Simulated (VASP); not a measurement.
# BaS: the band gap, functional by functional, part 2 of 3

Aim: the gap of BaS on one structure at many levels of theory. The starting structure is a measured crystal structure from the Crystallography Open Database. Cell and atoms stay as given. Meshes and data sets differ where the inputs say so.

VASP 6.6.1.

Results so far: LDA 1.902 eV; PBE 2.107 eV; r2SCAN 2.463 eV.

## 5. Bands with TB-mBJ

Level of this step: TB-mBJ; plane waves and PAW (Ba_sv, S) (VASP).

TB-mBJ is a local potential fitted to gaps: it costs far less than a hybrid but gives no energy. Its energies, forces and stress mean nothing.

The input, INCAR:

```
SYSTEM = BaS
PREC = Accurate
ENCUT = 350
EDIFF = 1E-06
NELM = 150
ISMEAR = 0
SIGMA = 0.03
LREAL = .FALSE.
ALGO = Normal
METAGGA = MBJ
LASPH = .TRUE.
NBANDS = 20
LORBIT = 11
LWAVE = .FALSE.
LCHARG = .FALSE.
KPAR = 4
```

The input, POSCAR:

```
BaS
1.0
    0.0000000000      3.1937500000      3.1937500000
    3.1937500000      0.0000000000      3.1937500000
    3.1937500000      3.1937500000      0.0000000000
Ba S
1 1
Direct
    0.0000000000      0.0000000000      0.0000000000
    0.5000000000      0.5000000000      0.5000000000
```

The input, KPOINTS:

```
Automatic mesh
0
Gamma
6 6 6
0 0 0
```

The input, KPOINTS_OPT:

```
Line mode
10
Line-mode
Reciprocal
  0.00000000   0.00000000   0.00000000 GAMMA
  0.50000000   0.00000000   0.50000000 X

  0.50000000   0.00000000   0.50000000 X
  0.50000000   0.25000000   0.75000000 W

  0.50000000   0.25000000   0.75000000 W
  0.37500000   0.37500000   0.75000000 K

  0.37500000   0.37500000   0.75000000 K
  0.00000000   0.00000000   0.00000000 GAMMA

  0.00000000   0.00000000   0.00000000 GAMMA
  0.50000000   0.50000000   0.50000000 L

  0.50000000   0.50000000   0.50000000 L
  0.62500000   0.25000000   0.62500000 U

  0.62500000   0.25000000   0.62500000 U
  0.50000000   0.25000000   0.75000000 W

  0.50000000   0.25000000   0.75000000 W
  0.50000000   0.50000000   0.50000000 L

  0.50000000   0.50000000   0.50000000 L
  0.37500000   0.37500000   0.75000000 K

  0.62500000   0.25000000   0.62500000 U
  0.50000000   0.00000000   0.50000000 X
```

PAW data sets: Ba_sv and S (PBE family, release 64).

Run with:

```sh
$ mpirun -np 4 vasp_std
```

The log of the run:

```text
[banner, memory and clock lines left out]
running    4 mpi-ranks, on    1 nodes
[...]
[... a notice as in an earlier step ...]

 LDA part: xc-table for (None), standard interpolation
 POSCAR, INCAR and KPOINTS ok, starting setup
[...]
entering main loop
       N       E                     dE             d eps       ncg     rms          rms(c)
DAV:   1     0.492632644189E+03    0.49263E+03   -0.51737E+03   640   0.508E+02
DAV:   2     0.422993983002E+03   -0.69639E+02   -0.64133E+02   856   0.129E+02
DAV:   3     0.419696297429E+03   -0.32977E+01   -0.32686E+01   788   0.258E+01
DAV:   4     0.419652576453E+03   -0.43721E-01   -0.43697E-01   820   0.307E+00
[...]
DAV:   8     0.418656509617E+03   -0.45087E+00   -0.56534E-01   712   0.368E+00    0.105E+01
DAV:   9     0.418099968636E+03   -0.55654E+00   -0.78422E-01   732   0.437E+00    0.107E+01
DAV:  10     0.418212663239E+03    0.11269E+00   -0.13197E-01   796   0.204E+00    0.119E+01
[... 130 further cycles ...]
[...]
|                                                                             |

   1 F= 0.56998283E+03 E0= 0.56999291E+03  d E =-.201666E-01
 Start KPOINTS_OPT (optional k-point list driver)
k-point batch [1-16\100]
       N       E                     dE             ncg
DAV:   1     0.659230851014E+04    0.19873E+04      872
DAV:   2     0.483423769408E+04   -0.17581E+04     1032
DAV:   3     0.467113959346E+04   -0.16310E+03     1184
DAV:   4     0.466376649798E+04   -0.73731E+01     1008
[...]
DAV:   8     0.466328703028E+04   -0.46398E-04     1040
DAV:   9     0.466328702590E+04   -0.43838E-05      992
DAV:  10     0.466328702553E+04   -0.36796E-06      704
[...]
k-point batch [97-100\100]
       N       E                     dE             ncg
DAV:   1     0.658834116375E+04   -0.65258E+02      188
DAV:   2     0.612119188117E+04   -0.46715E+03      264
DAV:   3     0.607975789426E+04   -0.41434E+02      312
[... 3 lines left out ...]
DAV:   7     0.607844170626E+04   -0.10996E-03      312
DAV:   8     0.607844170492E+04   -0.13458E-05      248
DAV:   9     0.607844170484E+04   -0.72022E-07      224
```

Wall time 1.9 min (4 MPI ranks of Intel Xeon Platinum 8259CL at 2.50GHz (Skylake/Cascade Lake), shared host); peak memory 0.63 GiB.

OUTCAR, selected parts (step 5):

```text
  Total      250.6810140    250.6810140    250.6810140     -0.0000000     -0.0000000     -0.0000000
  in kB     6164.5201572   6164.5201572   6164.5201572     -0.0000000     -0.0000000     -0.0000000
  external PRESSURE =    6164.5201572 kB  Pullay stress =       0.0000000 kB

 POSITION                                       TOTAL-FORCE (eV/Angst)
 -----------------------------------------------------------------------------------
      0.00000      0.00000      0.00000        -0.000000     -0.000000     -0.000000
      3.19375      3.19375      3.19375         0.000000      0.000000      0.000000
 -----------------------------------------------------------------------------------
    total drift:                                0.000000      0.000000      0.000000

  FREE ENERGIE OF THE ION-ELECTRON SYSTEM (eV)
  ---------------------------------------------------
  free  energy   TOTEN  =       569.9828305180 eV

  energy  without entropy=      570.0029971522  energy(sigma->0) =      569.99291384

[... 2 parts as in an earlier step ...]

[... 1 further part left out ...]
[key lines of the parts left out:]
E-fermi :  28.6435
```

The log as kept lacks single lines of electronic cycles.

The electronic loop didn't reach EDIFF within its 150 cycles (NELM).

## 6. Bands with LDA + spin-orbit coupling

Spin-orbit coupling is switched on in this step.

The input, INCAR:

```
SYSTEM = BaS
PREC = Accurate
ENCUT = 350
EDIFF = 1E-06
NELM = 100
ISMEAR = 0
SIGMA = 0.03
LREAL = .FALSE.
ALGO = Normal
GGA = CA
LNONCOLLINEAR = .TRUE.
MAGMOM = 0 0 0 0 0 0
NBANDS = 28
GGA_COMPAT = .FALSE.
LASPH = .TRUE.
LSORBIT = .TRUE.
LORBIT = 11
LWAVE = .FALSE.
LCHARG = .FALSE.
KPAR = 4
```

POSCAR is that of step 5.

KPOINTS is that of step 5.

KPOINTS_OPT is that of step 5.

Potentials, in the order of the species: Ba_sv and S (LDA family, release 64).

Run with:

```sh
$ mpirun -np 4 vasp_ncl
```

The log of the run:

```text
[... set-up lines as in an earlier step ...]
 entering main loop
       N       E                     dE             d eps       ncg     rms          rms(c)
DAV:   1     0.740706470492E+02    0.74071E+02   -0.54374E+03   896   0.733E+02
DAV:   2    -0.703060220993E+01   -0.81101E+02   -0.75578E+02  1240   0.167E+02
DAV:   3    -0.117417861251E+02   -0.47112E+01   -0.46719E+01  1200   0.415E+01
DAV:   4    -0.118911873031E+02   -0.14940E+00   -0.14926E+00  1332   0.639E+00
[...]
DAV:  11    -0.113645240275E+02   -0.47402E-04   -0.87552E-05  1020   0.611E-02    0.254E-02
DAV:  12    -0.113645334964E+02   -0.94689E-05   -0.14027E-05  1024   0.251E-02    0.666E-03
DAV:  13    -0.113645336562E+02   -0.15982E-06   -0.52502E-07   836   0.428E-03
   1 F= -.11364534E+02 E0= -.11364534E+02  d E =-.188298E-22  mag=    -0.0000    -0.0000     0.0000
 Start KPOINTS_OPT (optional k-point list driver)
k-point batch [1-16\100]
       N       E                     dE             ncg
DAV:   1    -0.644979287368E+03   -0.50093E+04      896
DAV:   2    -0.187908938239E+04   -0.12341E+04     1236
DAV:   3    -0.195723034664E+04   -0.78141E+02     1196
[... 3 lines left out ...]
DAV:   7    -0.195955674194E+04   -0.30262E-04     1028
DAV:   8    -0.195955674336E+04   -0.14145E-05      808
DAV:   9    -0.195955674341E+04   -0.54829E-07      716
[...]
k-point batch [97-100\100]
       N       E                     dE             ncg
DAV:   1     0.452232502684E+04   -0.18143E+04      224
DAV:   2     0.422079062172E+04   -0.30153E+03      320
DAV:   3     0.420402496348E+04   -0.16766E+02      296
DAV:   4     0.420362685240E+04   -0.39811E+00      344
DAV:   5     0.420362252800E+04   -0.43244E-02      296
DAV:   6     0.420362239657E+04   -0.13143E-03      316
DAV:   7     0.420362239139E+04   -0.51842E-05      268
DAV:   8     0.420362239116E+04   -0.22362E-06      252
```

Elapsed: 38 s, on 4 MPI ranks; peak memory 0.92 GiB.

OUTCAR, selected parts (step 6):

```text
  Total       -0.7482040     -0.7482040     -0.7482040      0.0000000     -0.0000000     -0.0000000
  in kB      -18.3991536    -18.3991536    -18.3991536      0.0000000     -0.0000000     -0.0000000
  external PRESSURE =     -18.3991536 kB  Pullay stress =       0.0000000 kB

 POSITION                                       TOTAL-FORCE (eV/Angst)
 -----------------------------------------------------------------------------------
      0.00000      0.00000      0.00000         0.000000      0.000000      0.000000
      3.19375      3.19375      3.19375        -0.000000     -0.000000     -0.000000
 -----------------------------------------------------------------------------------
    total drift:                                0.000000      0.000000      0.000000

  FREE ENERGIE OF THE ION-ELECTRON SYSTEM (eV)
  ---------------------------------------------------
  free  energy   TOTEN  =       -11.3645336562 eV
[... 7 lines left out ...]
    2       -0.000   0.000   0.000  -0.000
--------------------------------------------------
tot          0.000   0.000   0.000   0.000

 magnetization (y)
# of ion       s       p       d       tot
------------------------------------------
    1       -0.000   0.000   0.000  -0.000
    2       -0.000   0.000   0.000   0.000
--------------------------------------------------
tot         -0.000   0.000   0.000  -0.000

 magnetization (z)
# of ion       s       p       d       tot
------------------------------------------
    1        0.000   0.000   0.000   0.000
    2        0.000   0.000   0.000   0.000
--------------------------------------------------
tot          0.000   0.000   0.000   0.000

[... 1 part as in an earlier step ...]

[... 2 further parts left out ...]
[key lines of the parts left out:]
E-fermi :   1.4891
```

LDA + spin-orbit coupling gives a least gap of 1.850 eV, and a least direct gap of 1.948 eV. The least gap is -0.052 eV from that of LDA.

## 7. Bands with r2SCAN + spin-orbit coupling

INCAR, as its differences from that of step 6:

```diff
@@ -9,3 +9,4 @@
 ALGO = Normal
-GGA = CA
+METAGGA = R2SCAN
+LASPH = .TRUE.
 LNONCOLLINEAR = .TRUE.
@@ -14,3 +15,2 @@
 GGA_COMPAT = .FALSE.
-LASPH = .TRUE.
 LSORBIT = .TRUE.
```

POSCAR is that of step 6.

KPOINTS is that of step 6.

KPOINTS_OPT is that of step 6.

The projector-augmented-wave data sets are Ba_sv and S (PBE family, release 64).

Run with:

```sh
$ mpirun -np 4 vasp_ncl
```

The log of the run:

```text
[... set-up lines as in an earlier step ...]
 entering main loop
       N       E                     dE             d eps       ncg     rms          rms(c)
DAV:   1     0.463998229490E+02    0.46400E+02   -0.55628E+03   896   0.753E+02
DAV:   2    -0.383996602992E+02   -0.84799E+02   -0.78925E+02  1240   0.173E+02
DAV:   3    -0.434277796442E+02   -0.50281E+01   -0.49806E+01  1200   0.434E+01
DAV:   4    -0.435918873922E+02   -0.16411E+00   -0.16391E+00  1316   0.685E+00
[...]
DAV:  11    -0.393819022157E+02   -0.50645E-04   -0.15274E-04  1020   0.808E-02    0.222E-01
DAV:  12    -0.393820151417E+02   -0.11293E-03   -0.13907E-04   932   0.964E-02    0.661E-02
DAV:  13    -0.393820158156E+02   -0.67383E-06   -0.12173E-06   896   0.104E-02
   1 F= -.39382016E+02 E0= -.39382016E+02  d E =-.934591E-17  mag=     0.0000    -0.0000     0.0000
 Start KPOINTS_OPT (optional k-point list driver)
k-point batch [1-16\100]
       N       E                     dE             ncg
DAV:   1    -0.631729012816E+03   -0.49960E+04      896
DAV:   2    -0.195700837926E+04   -0.13253E+04     1240
DAV:   3    -0.203746129182E+04   -0.80453E+02     1164
DAV:   4    -0.203951242730E+04   -0.20511E+01     1328
DAV:   5    -0.203953736354E+04   -0.24936E-01     1124
DAV:   6    -0.203953789737E+04   -0.53383E-03     1220
DAV:   7    -0.203953791497E+04   -0.17598E-04     1044
DAV:   8    -0.203953791570E+04   -0.73716E-06      804
[...]
k-point batch [97-100\100]
       N       E                     dE             ncg
DAV:   1     0.452518106563E+04   -0.18114E+04      224
DAV:   2     0.420103094733E+04   -0.32415E+03      324
DAV:   3     0.418392357416E+04   -0.17107E+02      272
DAV:   4     0.418355336404E+04   -0.37021E+00      376
DAV:   5     0.418355100763E+04   -0.23564E-02      276
DAV:   6     0.418355095673E+04   -0.50900E-04      324
DAV:   7     0.418355095514E+04   -0.15875E-05      268
DAV:   8     0.418355095508E+04   -0.61359E-07      236
```

Run time: 3 min. Hardware: 4 MPI ranks; peak memory 1.1 GiB; 12 min of CPU time.

Parts of OUTCAR (step 7):

```text
  Total        0.5764327      0.5764327      0.5764327      0.0000000     -0.0000000      0.0000000
  in kB       14.1751098     14.1751098     14.1751098      0.0000000     -0.0000000      0.0000000
  external PRESSURE =      14.1751098 kB  Pullay stress =       0.0000000 kB

 POSITION                                       TOTAL-FORCE (eV/Angst)
 -----------------------------------------------------------------------------------
      0.00000      0.00000      0.00000         0.000000      0.000000      0.000000
      3.19375      3.19375      3.19375         0.000000      0.000000     -0.000000
 -----------------------------------------------------------------------------------
    total drift:                                0.000000      0.000000      0.000000

  FREE ENERGIE OF THE ION-ELECTRON SYSTEM (eV)
  ---------------------------------------------------
  free  energy   TOTEN  =       -39.3820158156 eV

  energy  without entropy=      -39.3820158156  energy(sigma->0) =      -39.38201582

 magnetization (x)
# of ion       s       p       d       tot
------------------------------------------
    1        0.000  -0.000   0.000   0.000
    2        0.000   0.000   0.000   0.000
--------------------------------------------------
tot          0.000   0.000   0.000   0.000

 magnetization (y)
# of ion       s       p       d       tot
------------------------------------------
    1       -0.000   0.000   0.000  -0.000
    2        0.000   0.000   0.000   0.000
--------------------------------------------------
tot          0.000   0.000   0.000   0.000

 magnetization (z)
# of ion       s       p       d       tot
------------------------------------------
    1       -0.000   0.000  -0.000  -0.000
    2       -0.000   0.000   0.000  -0.000
--------------------------------------------------
tot         -0.000   0.000  -0.000  -0.000

[... 2 parts as in an earlier step ...]

[... 1 further part left out ...]
[key lines of the parts left out:]
E-fermi :   1.4332
```

r2SCAN + spin-orbit coupling gives a least gap of 2.412 eV, and a least direct gap of 2.510 eV. The least gap is -0.050 eV from that of r2SCAN.

## 8. Bands with TB-mBJ + spin-orbit coupling

INCAR, as its differences from that of step 7:

```diff
@@ -4,3 +4,3 @@
 EDIFF = 1E-06
-NELM = 100
+NELM = 150
 ISMEAR = 0
@@ -9,3 +9,3 @@
 ALGO = Normal
-METAGGA = R2SCAN
+METAGGA = MBJ
 LASPH = .TRUE.
```

POSCAR is that of step 7.

KPOINTS is that of step 7.

KPOINTS_OPT is that of step 7.

Run with:

```sh
$ mpirun -np 4 vasp_ncl
```

The log of the run:

```text
[... set-up lines as in an earlier step ...]
 entering main loop
       N       E                     dE             d eps       ncg     rms          rms(c)
DAV:   1     0.509308410604E+03    0.50931E+03   -0.54779E+03   896   0.733E+02
DAV:   2     0.424562980539E+03   -0.84745E+02   -0.79431E+02  1260   0.172E+02
DAV:   3     0.419599606618E+03   -0.49634E+01   -0.49117E+01  1196   0.427E+01
DAV:   4     0.419454830662E+03   -0.14478E+00   -0.14448E+00  1288   0.635E+00
[...]
DAV:   8     0.418709069541E+03   -0.14622E+00   -0.32388E-01   988   0.397E+00    0.921E+00
DAV:   9     0.418070774706E+03   -0.63829E+00   -0.12959E+00  1008   0.724E+00    0.702E+00
DAV:  10     0.418485380920E+03    0.41461E+00   -0.17241E+00   908   0.105E+01    0.960E+00
[... 130 further cycles ...]
DAV: 141     0.417998637524E+03   -0.49666E+01   -0.34465E+01   904   0.482E+01    0.781E+01
DAV: 142     0.422303375546E+03    0.43047E+01   -0.30652E+01   900   0.449E+01    0.190E+01
DAV: 143     0.426456831854E+03    0.41535E+01   -0.62615E+01   896   0.831E+01    0.299E+00
[...]
DAV: 150     0.420610506664E+03   -0.20223E+01   -0.37585E+01   912   0.467E+01
 [... a notice as in an earlier step ...]

   1 F= 0.42061051E+03 E0= 0.42061051E+03  d E =-.714793E-28  mag=     0.0000     0.0000    -0.0000
 Start KPOINTS_OPT (optional k-point list driver)
k-point batch [1-16\100]
       N       E                     dE             ncg
DAV:   1     0.322743152979E+03   -0.40416E+04      896
DAV:   2    -0.119980463559E+04   -0.15225E+04     1232
DAV:   3    -0.129028617653E+04   -0.90482E+02     1160
DAV:   4    -0.129220213670E+04   -0.19160E+01     1240
DAV:   5    -0.129222544202E+04   -0.23305E-01     1052
DAV:   6    -0.129222603628E+04   -0.59426E-03     1156
DAV:   7    -0.129222605054E+04   -0.14260E-04     1004
DAV:   8    -0.129222605093E+04   -0.38695E-06      852
[...]
k-point batch [97-100\100]
       N       E                     dE             ncg
DAV:   1     0.476139209452E+04   -0.15752E+04      224
DAV:   3     0.437125271040E+04   -0.18748E+02      252
DAV:   4     0.437084631556E+04   -0.40639E+00      344
DAV:   5     0.437084019237E+04   -0.61232E-02      260
DAV:   6     0.437084007834E+04   -0.11402E-03      312
DAV:   7     0.437084007568E+04   -0.26605E-05      276
DAV:   8     0.437084007563E+04   -0.53565E-07      248
```

Wall time 5.7 min (4 MPI ranks); peak memory 1.2 GiB.

OUTCAR, selected parts (step 8):

```text
  Total       65.2660068     65.2660068     65.2660068      0.0000000      0.0000000     -0.0000000
  in kB     1604.9624500   1604.9624500   1604.9624500      0.0000000      0.0000000     -0.0000000
  external PRESSURE =    1604.9624500 kB  Pullay stress =       0.0000000 kB

 POSITION                                       TOTAL-FORCE (eV/Angst)
 -----------------------------------------------------------------------------------
      0.00000      0.00000      0.00000        -0.000000      0.000000      0.000000
      3.19375      3.19375      3.19375         0.000000     -0.000000     -0.000000
 -----------------------------------------------------------------------------------
    total drift:                               -0.000000      0.000000     -0.000000

  FREE ENERGIE OF THE ION-ELECTRON SYSTEM (eV)
  ---------------------------------------------------
  free  energy   TOTEN  =       420.6105066636 eV

  energy  without entropy=      420.6105066636  energy(sigma->0) =      420.61050666

 magnetization (x)
# of ion       s       p       d       tot
------------------------------------------
    1        0.000   0.000   0.000   0.000
    2        0.000   0.000   0.000   0.000
--------------------------------------------------
tot          0.000   0.000   0.000   0.000

 magnetization (y)
# of ion       s       p       d       tot
------------------------------------------
    1       -0.000   0.000  -0.000  -0.000
    2       -0.000   0.000   0.000  -0.000
--------------------------------------------------
tot         -0.000   0.000  -0.000  -0.000

[... 3 parts as in an earlier step ...]

[... 1 further part left out ...]
[key lines of the parts left out:]
E-fermi :   4.1658
```

The log as kept lacks single lines of electronic cycles.

The electronic loop didn't reach EDIFF within its 150 cycles (NELM).

## Getting the failed run to converge

The band run in step 5 didn't reach self-consistency in the 150 steps that NELM allowed. Late in its longest cycle it stood at:

```text
DAV: 148     0.609993431916E+03    0.12207E+02   -0.15696E+02   960   0.898E+01    0.200E+01
DAV: 149     0.568622133065E+03   -0.41371E+02   -0.47203E+02  1228   0.331E+02    0.757E+01
DAV: 150     0.569982830518E+03    0.13607E+01   -0.27764E+02   828   0.116E+02
```

VASP says so:

```text
 -----------------------------------------------------------------------------
|                                                                             |
|           W    W    AA    RRRRR   N    N  II  N    N   GGGG   !!!           |
|           W    W   A  A   R    R  NN   N  II  NN   N  G    G  !!!           |
|           W    W  A    A  R    R  N N  N  II  N N  N  G       !!!           |
|           W WW W  AAAAAA  RRRRR   N  N N  II  N  N N  G  GGG   !            |
|           WW  WW  A    A  R   R   N   NN  II  N   NN  G    G                |
|           W    W  A    A  R    R  N    N  II  N    N   GGGG   !!!           |
|                                                                             |
|     The electronic self-consistency was not achieved in the given           |
|     number of steps (NELM). The forces and other quantities evaluated       |
|     might not be reliable so examine the results carefully. If you find     |
|     spurious results, we suggest increasing NELM, if you were close to      |
|     convergence or switching to a different ALGO or adjusting the           |
|     density mixing parameters otherwise.                                    |
|                                                                             |
 -----------------------------------------------------------------------------
```

The new tries, beside the failed run:

| run | outcome | wall time |
| --- | --- | --- |
| first run | not converged after 150 cycles | 1.9 min |
| the same settings | not converged after 150 cycles | 1.8 min |
| gentler mixing of the density and more electronic steps | stopped with an error | 4.3 min |
| the data sets Ba_sv_GW + S_GW at 520 eV and more electronic steps | converged after 57 cycles | 80 s |

The first run was on 4 MPI ranks of Intel Xeon Platinum 8259CL at 2.50GHz (Skylake/Cascade Lake), shared host. The new runs used another build of VASP 6.6.1, on 4 MPI ranks of AMD EPYC (Zen 4) in a virtual machine, shared host. The input that worked differs from the first in these lines:

```diff
-ENCUT = 350
+ENCUT = 520
-NELM = 150
+NELM = 300
-NBANDS = 20
```

Started by `mpirun -np 4 vasp_std`, it ends with:

```text
DAV:  55     0.419752149574E+03   -0.68877E-05   -0.49435E-08   228   0.522E-03    0.630E-04
DAV:  56     0.419752101928E+03   -0.47646E-04   -0.33750E-08   228   0.452E-03    0.576E-04
DAV:  57     0.419752102354E+03    0.42646E-06   -0.25751E-08   228   0.353E-03
   1 F= 0.41975210E+03 E0= 0.41975210E+03  d E =-.224310E-19
```

Among its results: gap 3.264 eV. The run that converged has the data sets Ba_sv_GW and S_GW in place of Ba_sv and S. Gentler mixing on the first data sets didn't help. The new run's energies have another zero than those of runs on the first data sets.

Other runs above failed in the same way:

| run | what worked | outcome | wall time, on various hosts |
| --- | --- | --- | --- |
| TB-mBJ with spin-orbit coupling band run (step 8) | the data sets Ba_sv_GW + S_GW at 520 eV and more electronic steps | converged after 44 cycles; gap 3.216 eV | 5.7 min (4 ranks) → 1.9 min (4 ranks) |

(Continued in part 3 of 3.)

[Lines on the potential files, build, host, timing and source positions are cut from VASP's logs without a mark.]

[Logs are printed without paths, hosts, clocks, repeated set-up lines and the standing remarks that a program may print on its own settings, such as how far it seeks lower states.]

[Hosts, paths, dates, database ids (printed as entryN), source tags and the programs' standing remarks are cut or masked in the printed files.]
